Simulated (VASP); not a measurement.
MgO:

```
CELL_PARAMETERS angstrom
3.28081 0.00000 0.00000
-1.64040 2.84126 0.00000
0.00000 0.00000 4.71802
ATOMIC_POSITIONS crystal
Mg 0.66667 0.33333 0.75000
Mg 0.33333 0.66667 0.25000
O 0.66667 0.33333 0.25000
O 0.33333 0.66667 0.75000
```

This cell differs from its parent crystal: ratio of the length along z to the lengths across it x 1.2, volume and fractional coordinates fixed.

Base run:

```yaml
Program: VASP 6.6.1
Functional: LDA
Potentials_or_basis: VASP PAW LDA potentials, release 64 (Mg, O)
Cutoff: 520 eV
k_mesh: 12 × 12 × 6
Occupations: gaussian, width 0.05 eV
Spin: no spin polarisation
```

Its results: band gap on the k mesh 3.19 eV, direct; pressure 1.7 GPa.

Problem. The run is repeated on the same cell with these changes: potentials or basis from VASP PAW LDA potentials, release 64 (Mg, O) to VASP PAW LDA potentials, release 64 (Mg_sv, O); cutoff from 520 eV to 600 eV; further incar settings from ALGO = Normal; EDIFF = 1e-07; NBANDS = 16 to ALGO = Normal; EDIFF = 1e-06; NBANDS = 24; valence electrons from 16 to 32. What comes out?

Solution. Band gap on the k mesh 3.20 eV, direct; pressure 3.4 GPa.

Caveats: the cutoff is under 1.25 times the usual one of these potentials, so pressure, stress and relaxed cells hold a basis-set (Pulay) error (some runs).

A k mesh can miss the band edges.

Follow-up:

A setting needs another look in one of the VASP runs behind these results (MgO, LDA, 12×12×6 mesh, Mg_sv). ENCUT = 600 eV leaves little margin over the default cutoff (ENMAX) of the Mg_sv potential. An incomplete basis shows most in the stress, where it acts as a false pressure (Pulay stress), and so also in a relaxed cell. The usual choice for stresses is about 1.3 times the largest ENMAX.

So the calculation was run again with this line in the INCAR, all else as before:

```
ENCUT = 650
```

|  | first run | second run |
| --- | --- | --- |
| pressure (GPa) | 3.37 | 3.03 |
| gap on the k mesh (eV) | 3.20 | 3.20 |

With the change the pressure falls by 0.34 GPa. As far as this setting goes, the second run's values are the better ones. The other settings and the input cell are as before, and weren't tested.

Both runs used VASP 6.6.1, the later one in a build with local bug fixes that don't change this comparison. The second took 31 s on one core of an Intel Xeon 6975P-C, on a shared host.

Launch command of the runs: `mpirun -np 1 vasp_std > vasp.out`
